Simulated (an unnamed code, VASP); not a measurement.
# Cross-check of MoS2 between VASP and the unnamed code

Aim: how closely do two programs agree when they are given the same cell, functional and k mesh? The cell is taken from a series of runs on this material, whose earlier steps may have relaxed, scaled, displaced or heated it; both programs get it as it stands.

Main program and level: unnamed code; plane waves, with VASP 6.6.1 beside it; PBEsol.

### Step 1. The starting structure

The cell holds 3 atoms: 1 Mo and 2 S. Its edges and angles: a = 3.266 Å, b = 3.172 Å, c = 30.000 Å, α = 90.0°, β = 90.0°, γ = 121.0°. Vacuum lies along c.

Structure file:

```xyz
3
Lattice="3.2662 0.0000 0.0000 -1.6331 2.7198 0.0000 0.0000 0.0000 30.0000" Properties=species:S:1:pos:R:3
Mo    0.0000    1.8045   10.0000
S     1.6331    0.9110   11.5369
S     1.6331    0.9110    8.4631
```

### Step 2. VASP: zone-centre phonons, PBEsol, pair 1

Second derivatives magnify differences that forces hide, and they need a tight electronic threshold.

Lines of VASP's logs that name or quote its potential files are left out.

Input file INCAR:

```
SYSTEM = MoS2
PREC = Accurate
ENCUT = 500
EDIFF = 1E-08
NELM = 120
ISMEAR = 0
SIGMA = 0.01
LREAL = .FALSE.
ALGO = Normal
GGA = PS
NBANDS = 19
LASPH = .TRUE.
LORBIT = 11
LWAVE = .FALSE.
LCHARG = .FALSE.
ISIF = 2
LDIPOL = .TRUE.
IDIPOL = 3
DIPOL = 0.5 0.5 0.333
LVHAR = .TRUE.
IBRION = 8
GGA_COMPAT = .FALSE.
EFERMI = MIDGAP
NELMDL = -8
KPAR = 2
```

Input file POSCAR:

```
MoS2
1.0
    3.2662240666      0.0000000000      0.0000000000
   -1.6331120333      2.7198394387      0.0000000000
    0.0000000000      0.0000000000     30.0000000000
Mo S
1 2
Direct
    0.3317310188      0.6634620376      0.3333333333
    0.6674678240      0.3349356479      0.3845641649
    0.6674678240      0.3349356479      0.2821025018
```

Input file KPOINTS:

```
Automatic mesh
0
Gamma
12 12 1
0 0 0
```

PAW data sets: Mo_sv and S (PBE family, release 64).

The run is started by

```sh
> mpirun -np 2 vasp_std
```

Numbers of over 12 decimals in the logs are rounded to 6 here.

Output:

```text
[banner, memory and clock lines left out]
running    2 mpi-ranks, on    1 nodes
 distrk:  each k-point on    1 cores,    2 groups
 distr:  one band on    1 cores,    1 groups

 POSCAR found type information on POSCAR MoS
 POSCAR found :  2 types and       3 ions
|                                                                             |
|               ----> ADVICE to this user running VASP <----                  |
|                                                                             |
|     You enforced a specific xc type in the INCAR file but a different       |
|     [... a line on the potential file left out ...]
|     I HOPE YOU KNOW WHAT YOU ARE DOING!                                     |
|                                                                             |

 LDA part: xc-table for (Slater+PW92), standard interpolation
 POSCAR, INCAR and KPOINTS ok, starting setup
 FFT: planning ... GRIDC
 FFT: planning ... GRID_SOFT
 FFT: planning ... GRID
 WAVECAR not read
 entering main loop
       N       E                     dE             d eps       ncg     rms          rms(c)
DAV:   1     0.148419163255E+03    0.14842E+03   -0.12597E+04  2314   0.990E+02
DAV:   2    -0.111671140584E+02   -0.15959E+03   -0.15601E+03  2286   0.213E+02
DAV:   3    -0.247422013855E+02   -0.13575E+02   -0.13523E+02  2290   0.575E+01
DAV:   4    -0.249068260198E+02   -0.16462E+00   -0.16415E+00  2133   0.714E+00
DAV:   5    -0.249101840803E+02   -0.33581E-02   -0.33575E-02  2181   0.987E-01
DAV:   6    -0.249103142915E+02   -0.13021E-03   -0.13021E-03  2241   0.174E-01
DAV:   7    -0.249103201432E+02   -0.58517E-05   -0.58516E-05  2217   0.327E-02
DAV:   8    -0.249103204378E+02   -0.29462E-06   -0.29450E-06  2279   0.687E-03    0.246E+01
DAV:   9    -0.237682925587E+02    0.11420E+01   -0.11480E+01  1740   0.207E+01    0.870E+00
DAV:  10    -0.235814383219E+02    0.18685E+00   -0.53912E+00  1781   0.134E+01    0.594E+00
DAV:  11    -0.233745056664E+02    0.20693E+00   -0.10771E+00  1841   0.636E+00    0.153E+00
DAV:  12    -0.233748550453E+02   -0.34938E-03   -0.39685E-02  2092   0.122E+00    0.827E-01
DAV:  13    -0.233709679638E+02    0.38871E-02   -0.21319E-02  1838   0.936E-01    0.148E-01
DAV:  14    -0.233706830405E+02    0.28492E-03   -0.74196E-04  1866   0.193E-01    0.567E-02
[...]
DAV:  23    -0.233710527583E+02   -0.86040E-05   -0.23640E-07  1847   0.132E-03    0.439E-04
DAV:  24    -0.233710564045E+02   -0.36462E-05   -0.86932E-08  1926   0.985E-04    0.560E-04
DAV:  25    -0.233710589563E+02   -0.25517E-05   -0.64547E-08  1796   0.785E-04    0.203E-04
DAV:  26    -0.233710595200E+02   -0.56377E-06   -0.29118E-09  1697   0.199E-04    0.132E-04
DAV:  27    -0.233710597889E+02   -0.26886E-06   -0.61544E-10  1484   0.104E-04    0.738E-05
DAV:  28    -0.233710598593E+02   -0.70371E-07    0.52007E-10  1270   0.582E-05    0.391E-05
DAV:  29    -0.233710598783E+02   -0.19058E-07    0.67507E-10  1093   0.353E-05    0.122E-05
DAV:  30    -0.233710598813E+02   -0.30054E-08    0.75700E-10  1078   0.173E-05
   1 F= -.23371060E+02 E0= -.23371060E+02  d E =0.000000E+00
 Linear response reoptimize wavefunctions to high precision
DAV:   1    -0.233710598828E+02   -0.14161E-08    0.77117E-10  1132   0.104E-05
DAV:   2    -0.233710598828E+02   -0.21828E-10    0.78773E-10  1141   0.382E-06
 Linear response DOF=           6
 Linear response progress:
  Degree of freedom:   1/  6
       N       E                     dE             d eps       ncg     rms          rms(c)
RMM:   1    -0.775786636150E+00   -0.77579E+00    0.36081E+00  3097   0.202E+01
RMM:   2    -0.571376126646E+00    0.20441E+00   -0.27387E-01  4249   0.349E+00    0.191E-01
RMM:   3    -0.570410448410E+00    0.96568E-03   -0.76299E-03  5315   0.527E-01    0.105E-01
RMM:   4    -0.569305171198E+00    0.11053E-02   -0.84624E-04  6118   0.173E-01    0.347E-02
RMM:   5    -0.569150180321E+00    0.15499E-03   -0.92881E-05  6370   0.505E-02    0.700E-03
RMM:   6    -0.569225853389E+00   -0.75673E-04   -0.23534E-05  5792   0.171E-02    0.192E-03
RMM:   7    -0.569251638736E+00   -0.25785E-04   -0.55351E-06  6211   0.671E-03    0.107E-03
[...]
RMM:   4    -0.562926670452E+00    0.12262E-02   -0.93560E-04  3507   0.182E-01    0.365E-02
RMM:   5    -0.562774103232E+00    0.15257E-03   -0.13158E-04  3591   0.534E-02    0.887E-03
RMM:   6    -0.562841941450E+00   -0.67838E-04   -0.27316E-05  3278   0.195E-02    0.475E-03
RMM:   7    -0.562873739329E+00   -0.31798E-04   -0.94564E-06  3289   0.876E-03    0.165E-03
RMM:   8    -0.562894758170E+00   -0.21019E-04   -0.58749E-06  3498   0.397E-03    0.481E-04
RMM:   9    -0.562893832202E+00    0.92597E-06   -0.97508E-07  3454   0.169E-03    0.946E-05
RMM:  10    -0.562894269605E+00   -0.43740E-06   -0.76597E-07  3817   0.845E-04    0.517E-05
RMM:  11    -0.562895193447E+00   -0.92384E-06   -0.51954E-07  3582   0.489E-04    0.443E-05
RMM:  12    -0.562895394812E+00   -0.20137E-06   -0.82413E-08  3860   0.285E-04    0.287E-05
RMM:  13    -0.562895852076E+00   -0.45726E-06   -0.10962E-07  3469   0.205E-04    0.897E-06
RMM:  14    -0.562895776418E+00    0.75659E-07    0.28641E-08  3539   0.137E-04    0.489E-06
RMM:  15    -0.562895894201E+00   -0.11778E-06   -0.37081E-08  3469   0.109E-04    0.248E-06
[...]
RMM:  11    -0.719994440824E+00   -0.48698E-04   -0.48587E-06  3069   0.342E-03    0.960E-04
RMM:  12    -0.720001889351E+00   -0.74485E-05   -0.20299E-06  3124   0.182E-03    0.450E-04
RMM:  13    -0.720010624278E+00   -0.87349E-05   -0.34543E-06  3027   0.197E-03    0.534E-04
RMM:  14    -0.720007099195E+00    0.35251E-05    0.61032E-08  3281   0.515E-04    0.240E-04
[...]
RMM:  20    -0.719984781468E+00    0.16693E-06    0.68607E-08  3136   0.994E-05    0.407E-06
RMM:  21    -0.719984672280E+00    0.10919E-06   -0.68197E-08  3170   0.884E-05    0.189E-06
RMM:  22    -0.719984821777E+00   -0.14950E-06    0.19397E-08  3057   0.818E-05    0.197E-06
RMM:  23    -0.719984976085E+00   -0.15431E-06   -0.15457E-08  3087   0.778E-05    0.150E-06
RMM:  24    -0.719985106589E+00   -0.13050E-06    0.65987E-08  3102   0.748E-05    0.609E-07
RMM:  25    -0.719985227721E+00   -0.12113E-06   -0.31220E-08  3006   0.742E-05    0.427E-07
RMM:  26    -0.719985263526E+00   -0.35805E-07    0.17713E-08  2983   0.732E-05    0.216E-07
RMM:  27    -0.719985269729E+00   -0.62033E-08   -0.41513E-08  2549   0.721E-05    0.166E-07
 first order change of Fermi-energy   0.17782E+00
 force on displaced ion       1 direction 3 :   0.000   0.003 -63.043
 Linear response progress:
  Degree of freedom:   4/  6
       N       E                     dE             d eps       ncg     rms          rms(c)
RMM:   1    -0.107368290591E+00   -0.10737E+00   -0.12866E-01  6960   0.178E+00
RMM:   2    -0.924900746823E-01    0.14878E-01   -0.11838E-02  4707   0.558E-01    0.126E-01
RMM:   3    -0.928420139413E-01   -0.35194E-03   -0.45500E-04  4843   0.125E-01    0.708E-02
RMM:   4    -0.930804007058E-01   -0.23839E-03   -0.65500E-05  4958   0.495E-02    0.147E-02
RMM:   5    -0.930655502418E-01    0.14850E-04   -0.35585E-06  5235   0.109E-02    0.585E-03
RMM:   6    -0.930459325505E-01    0.19618E-04   -0.52139E-07  5073   0.388E-03    0.198E-03
RMM:   7    -0.930548924653E-01   -0.89599E-05   -0.80825E-08  4857   0.139E-03    0.534E-04
RMM:   8    -0.930546749633E-01    0.21750E-06   -0.23034E-08  5239   0.423E-04    0.203E-04
RMM:   9    -0.930542268899E-01    0.44807E-06    0.20313E-08  5217   0.156E-04    0.807E-05
RMM:  10    -0.930536657969E-01    0.56109E-06   -0.32207E-08  5005   0.138E-04    0.112E-05
RMM:  11    -0.930537527456E-01   -0.86949E-07   -0.62231E-08  5574   0.826E-05    0.486E-06
RMM:  12    -0.930537835139E-01   -0.30768E-07   -0.40166E-08  5345   0.710E-05    0.117E-06
RMM:  13    -0.930537795959E-01    0.39181E-08    0.13505E-08  5287   0.669E-05    0.683E-07
 first order change of Fermi-energy  -0.38970E-03
 force on displaced ion       2 direction 1 :  -9.410  -0.000  -0.000
 Linear response progress:
  Degree of freedom:   5/  6
       N       E                     dE             d eps       ncg     rms          rms(c)
RMM:   1    -0.105363890797E+00   -0.10536E+00   -0.12512E-01  4011   0.177E+00
RMM:   2    -0.911017453365E-01    0.14262E-01   -0.11792E-02  2691   0.556E-01    0.125E-01
RMM:   3    -0.914493875215E-01   -0.34764E-03   -0.47226E-04  2784   0.125E-01    0.717E-02
RMM:   4    -0.916880747678E-01   -0.23869E-03   -0.65617E-05  2859   0.495E-02    0.151E-02
RMM:   5    -0.916758718515E-01    0.12203E-04   -0.45998E-06  2756   0.149E-02    0.916E-03
RMM:   6    -0.916582426210E-01    0.17629E-04   -0.23256E-06  2672   0.772E-03    0.314E-03
RMM:   7    -0.916525045182E-01    0.57381E-05   -0.28496E-07  3053   0.276E-03    0.144E-03
RMM:   8    -0.916589727203E-01   -0.64682E-05   -0.10569E-08  2806   0.987E-04    0.432E-04
RMM:   9    -0.916598905959E-01   -0.91788E-06    0.40522E-08  3095   0.351E-04    0.764E-05
RMM:  10    -0.916594539145E-01    0.43668E-06    0.33376E-08  2963   0.136E-04    0.379E-05
RMM:  11    -0.916590668859E-01    0.38703E-06   -0.13517E-09  2955   0.111E-04    0.121E-05
RMM:  12    -0.916591727020E-01   -0.10582E-06   -0.11654E-07  3112   0.740E-05    0.451E-06
RMM:  13    -0.916591763308E-01   -0.36288E-08    0.29541E-08  3115   0.656E-05    0.189E-06
 first order change of Fermi-energy   0.22194E-01
 force on displaced ion       2 direction 2 :  -0.000  -9.840  -0.602
 Linear response progress:
  Degree of freedom:   6/  6
       N       E                     dE             d eps       ncg     rms          rms(c)
RMM:   1    -0.206342693279E+00   -0.20634E+00   -0.28094E-01  4250   0.227E+00
RMM:   2    -0.151182140083E+00    0.55161E-01   -0.24950E-02  2768   0.789E-01    0.399E-01
RMM:   3    -0.146799337708E+00    0.43828E-02   -0.18496E-02  2820   0.454E-01    0.303E-01
[... 3 lines left out ...]
RMM:   7    -0.145978814818E+00   -0.21464E-04   -0.10539E-05  2607   0.211E-02    0.978E-03
RMM:   8    -0.146091732679E+00   -0.11292E-03   -0.36620E-06  2880   0.887E-03    0.322E-03
RMM:   9    -0.146109089229E+00   -0.17357E-04   -0.51952E-07  2713   0.245E-03    0.206E-03
RMM:  10    -0.146190950089E+00   -0.81861E-04   -0.27925E-06  2818   0.465E-03    0.109E-03
RMM:  11    -0.146213680479E+00   -0.22730E-04   -0.65727E-07  2860   0.200E-03    0.672E-04
RMM:  12    -0.146234064473E+00   -0.20384E-04   -0.10106E-06  2968   0.189E-03    0.293E-04
RMM:  13    -0.146232645812E+00    0.14187E-05   -0.62643E-08  2886   0.558E-04    0.186E-04
RMM:  14    -0.146236348853E+00   -0.37030E-05   -0.49945E-07  3025   0.930E-04    0.841E-05
[...]
RMM:  20    -0.146231031248E+00    0.10222E-06   -0.53397E-08  3011   0.841E-05    0.157E-06
RMM:  21    -0.146231049901E+00   -0.18653E-07   -0.95238E-09  2800   0.717E-05    0.944E-07
RMM:  22    -0.146231088280E+00   -0.38379E-07    0.24448E-09  2872   0.733E-05    0.109E-06
RMM:  23    -0.146231131002E+00   -0.42722E-07    0.50834E-08  2667   0.684E-05    0.812E-07
RMM:  24    -0.146231168077E+00   -0.37075E-07   -0.79948E-08  2741   0.675E-05    0.619E-07
RMM:  25    -0.146231217877E+00   -0.49800E-07    0.61345E-09  2822   0.679E-05    0.600E-07
RMM:  26    -0.146231235502E+00   -0.17624E-07   -0.52286E-08  2593   0.670E-05    0.381E-07
RMM:  27    -0.146231238209E+00   -0.27072E-08   -0.33764E-08  2466   0.667E-05    0.194E-07
 first order change of Fermi-energy   0.29794E+00
 force on displaced ion       2 direction 3 :  -0.000  -0.608 -10.111
 Linear response finished
```

Parts of OUTCAR (step 2):

```text
ion  position               nearest neighbor table
   1  0.332  0.663  0.333-   3 2.39   2 2.39   3 2.41   3 2.41   2 2.41   2 2.41
   2  0.667  0.335  0.385-   1 2.39   1 2.41   1 2.41
   3  0.667  0.335  0.282-   1 2.39   1 2.41   1 2.41

  LATTYP: Found a base centered orthorhombic cell.
 ALAT       =     3.2662240666
 B/A-ratio  =     1.6654334689
 C/A-ratio  =     9.1849179322

 Subroutine GETGRP returns: Found  4 space group operations
 (whereof  2 operations were pure point group operations)

The static configuration has the point symmetry C_1h.
 The point group associated with its full space group is C_2v.

 Found     43 irreducible k-points:

   k-points           NKPTS =     43   k-points in BZ     NKDIM =     43   number of bands    NBANDS=     19

   dimension x,y,z NGX =    24 NGY =   24 NGZ =  224
   dimension x,y,z NGXF=    48 NGYF=   48 NGZF=  448

   ENCUT  =  500.0 eV  36.75 Ry    6.06 a.u.   5.96  5.78 54.70*2*pi/ulx,y,z

   NELECT =      26.0000    total number of electrons

 k-points in reciprocal lattice and weights: Automatic mesh
   0.00000000  0.00000000  0.00000000       0.007
   0.08333333  0.00000000  0.00000000       0.028
   0.16666667 -0.00000000  0.00000000       0.028
   0.25000000 -0.00000000  0.00000000       0.028
   0.33333333 -0.00000000  0.00000000       0.028
   0.41666667 -0.00000000  0.00000000       0.028
   0.50000000 -0.00000000  0.00000000       0.014
   0.00000000  0.08333333  0.00000000       0.014
   0.08333333  0.08333333  0.00000000       0.028
[...]
0.16666667  0.41666667  0.00000000       0.014
   0.00000000  0.50000000  0.00000000       0.007

 dipolmoment           0.000000      0.000000      0.000000 electrons x Angstroem

 average (electrostatic) potential at core
       1 -84.7609       2 -94.6640       3 -94.6640

  Total       -2.6876690     -0.7547342     -0.0196982      0.0000000      0.0000000      0.0000000
  in kB      -16.1575635     -4.5372646     -0.1184203      0.0000000      0.0000000      0.0000000
  external PRESSURE =      -6.9377495 kB  Pullay stress =       0.0000000 kB

  energy-cutoff  :      500.00
  volume of cell :      266.51
      direct lattice vectors                 reciprocal lattice vectors
     3.266224067  0.000000000  0.000000000     0.306163931  0.183834381  0.000000000
    -1.633112033  2.719839439  0.000000000     0.000000000  0.367668762  0.000000000
     0.000000000  0.000000000 30.000000000     0.000000000  0.000000000  0.033333333

 POSITION                                       TOTAL-FORCE (eV/Angst)
 -----------------------------------------------------------------------------------
      0.00000      1.80451     10.00000        -0.000000      0.000912      0.000000
      1.63311      0.91097     11.53692         0.000000     -0.000456      0.001177
      1.63311      0.91097      8.46308         0.000000     -0.000456     -0.001177
 -----------------------------------------------------------------------------------
    total drift:                               -0.000000      0.000060      0.000037

 Eigenvectors and eigenvalues of the dynamical matrix
 ----------------------------------------------------

   1 f  =   14.541548 THz    91.367239 2PiTHz  485.053821 cm-1    60.138982 meV
             X         Y         Z           dx          dy          dz
      0.000000  1.804510 10.000000    -0.000000   -0.000000    0.893806
      1.633112  0.910971 11.536925     0.000000   -0.030252   -0.315659
      1.633112  0.910971  8.463075     0.000000    0.030252   -0.315659

   2 f  =   12.160526 THz    76.406838 2PiTHz  405.631482 cm-1    50.291871 meV
             X         Y         Z           dx          dy          dz
      0.000000  1.804510 10.000000     0.000000   -0.185963    0.000000
      1.633112  0.910971 11.536925    -0.000000    0.161000    0.675861
      1.633112  0.910971  8.463075    -0.000000    0.161000   -0.675861

   3 f  =   11.362688 THz    71.393876 2PiTHz  379.018483 cm-1    46.992282 meV
             X         Y         Z           dx          dy          dz
      0.000000  1.804510 10.000000     0.000000    0.605068    0.000000
      1.633112  0.910971 11.536925    -0.000000   -0.523196    0.207875
      1.633112  0.910971  8.463075    -0.000000   -0.523196   -0.207875

   4 f  =   11.127035 THz    69.913221 2PiTHz  371.157928 cm-1    46.017697 meV
             X         Y         Z           dx          dy          dz
      0.000000  1.804510 10.000000     0.632819   -0.000000    0.000000
      1.633112  0.910971 11.536925    -0.547513    0.000000   -0.000000
      1.633112  0.910971  8.463075    -0.547513    0.000000    0.000000

   5 f  =    8.453507 THz    53.114953 2PiTHz  281.978654 cm-1    34.960882 meV
             X         Y         Z           dx          dy          dz
      0.000000  1.804510 10.000000     0.000000    0.000000   -0.048996
      1.633112  0.910971 11.536925    -0.000000   -0.706256   -0.001681
      1.633112  0.910971  8.463075     0.000000    0.706256   -0.001681

   6 f  =    8.319503 THz    52.272979 2PiTHz  277.508750 cm-1    34.406684 meV
             X         Y         Z           dx          dy          dz
      0.000000  1.804510 10.000000     0.000000   -0.000000   -0.000000
      1.633112  0.910971 11.536925    -0.707107    0.000000    0.000000
      1.633112  0.910971  8.463075     0.707107   -0.000000   -0.000000

   7 f/i=    0.002097 THz     0.013178 2PiTHz    0.069962 cm-1     0.008674 meV
             X         Y         Z           dx          dy          dz
      0.000000  1.804510 10.000000     0.774300    0.000000   -0.000000
      1.633112  0.910971 11.536925     0.447471    0.000000   -0.000000
      1.633112  0.910971  8.463075     0.447471    0.000000    0.000000

   8 f/i=    0.002103 THz     0.013214 2PiTHz    0.070153 cm-1     0.008698 meV
             X         Y         Z           dx          dy          dz
      0.000000  1.804510 10.000000     0.000000   -0.774152    0.000000
      1.633112  0.910971 11.536925     0.000000   -0.447599    0.000120
      1.633112  0.910971  8.463075     0.000000   -0.447599   -0.000120

   9 f/i=    6.541654 THz    41.102424 2PiTHz  218.206090 cm-1    27.054095 meV
             X         Y         Z           dx          dy          dz
      0.000000  1.804510 10.000000     0.000000   -0.000000    0.445770
      1.633112  0.910971 11.536925     0.000000   -0.016969    0.632737
      1.633112  0.910971  8.463075     0.000000    0.016969    0.632737

 ELASTIC MODULI CONTR FROM IONIC RELAXATION (kBar)
 Direction    XX          YY          ZZ          XY          YZ          ZX
 --------------------------------------------------------------------------------
 XX         -85.9221    -54.7455   -203.7076     -0.0000     -0.0000      0.0000
 YY         -54.7455    -79.4982   -188.9616      0.0000     -0.0000      0.0000
 ZZ        -203.7076   -188.9616   -561.4247     -0.0000     -0.0000      0.0000
 XY          -0.0000      0.0000     -0.0000     -5.6800     -0.0000      0.0000
 YZ          -0.0000     -0.0000     -0.0000     -0.0000   -287.9217      0.0000
 ZX           0.0000      0.0000      0.0000      0.0000      0.0000   -233.2429
 --------------------------------------------------------------------------------

 vacuum level on the upper side and lower side of the slab         2.564         2.564
```

This run has no spin polarisation, so a moment on Mo, if there is one, isn't seen. The gap is read on the k-mesh alone, so it is an upper bound where the band edges lie off the mesh. Energies printed during the response cycles are not total energies of the cell. The PAW data sets were made with PBE, which is usual practice but a small mismatch for other functionals.

### Rerun: the dipole correction in a response run

The input of VASP's phonon run in step 2 combines linear response (IBRION = 8) with the dipole correction (LDIPOL). VASP doesn't warn of that, but in this version the combination can spoil the modes that move atoms along the normal. The modes show it: a free slab can be moved in any direction at no cost, so three of them must be zero, yet only two lie within 10 cm⁻¹ of zero.

The rerun leaves the dipole correction out. Changes to INCAR:

```diff
-LDIPOL = .TRUE.
-IDIPOL = 3
-DIPOL = 0.5 0.5 0.333
-LVHAR = .TRUE.
-KPAR = 2
+KPAR = 4
```

KPAR shares the k points among the ranks. The runs of the test:

| run | LDIPOL |
| --- | --- |
| first run | on |
| rerun | off |
| finite displacements | on |

The modes in cm⁻¹, with imaginary ones negative and each column sorted, so that a row need not be the same vibration throughout:

| no. | first run | rerun | finite displacements |
| --- | --- | --- | --- |
| 1 | -218.2 | -0.1 | 0.0 |
| 2 | -0.1 | -0.1 | 0.0 |
| 3 | -0.1 | -0.1 | 0.0 |
| 4 | 277.5 | 277.5 | 277.4 |
| 5 | 282.0 | 281.6 | 281.6 |
| 6 | 371.2 | 371.2 | 371.1 |
| 7 | 379.0 | 379.0 | 379.0 |
| 8 | 405.6 | 405.4 | 405.4 |
| 9 | 485.1 | 462.7 | 462.7 |

Finite displacements (IBRION = 6) are an independent check, and do work with the dipole correction. Row by row, the rerun and that check differ by at most 0.2 cm⁻¹. The first run was on 2 MPI ranks of Intel Xeon 6975P-C (Granite Rapids), shared host. The new runs used another build of VASP 6.6.1, on 4 MPI ranks of AMD EPYC (Zen 3) in a virtual machine, shared host.

Row by row, the first run and the rerun differ most at no. 1 (-218.2 against -0.1 cm⁻¹) and no. 9 (485.1 against 462.7 cm⁻¹). These values supersede the first ones. Other numbers and conclusions above still rest on the first settings, and may be off too.

(Continued in part 2 of 3.)

[Lines on the potential files, build, host, timing and source positions are cut from VASP's logs without a mark.]

[Logs are printed without paths, hosts, clocks, repeated set-up lines and the standing remarks that a program may print on its own settings, such as how far it seeks lower states.]

[Hosts, paths, dates, database ids (printed as entryN), source tags and the programs' standing remarks are cut or masked in the printed files.]

[VASP runs that did not converge can be left out without a line of their own.]
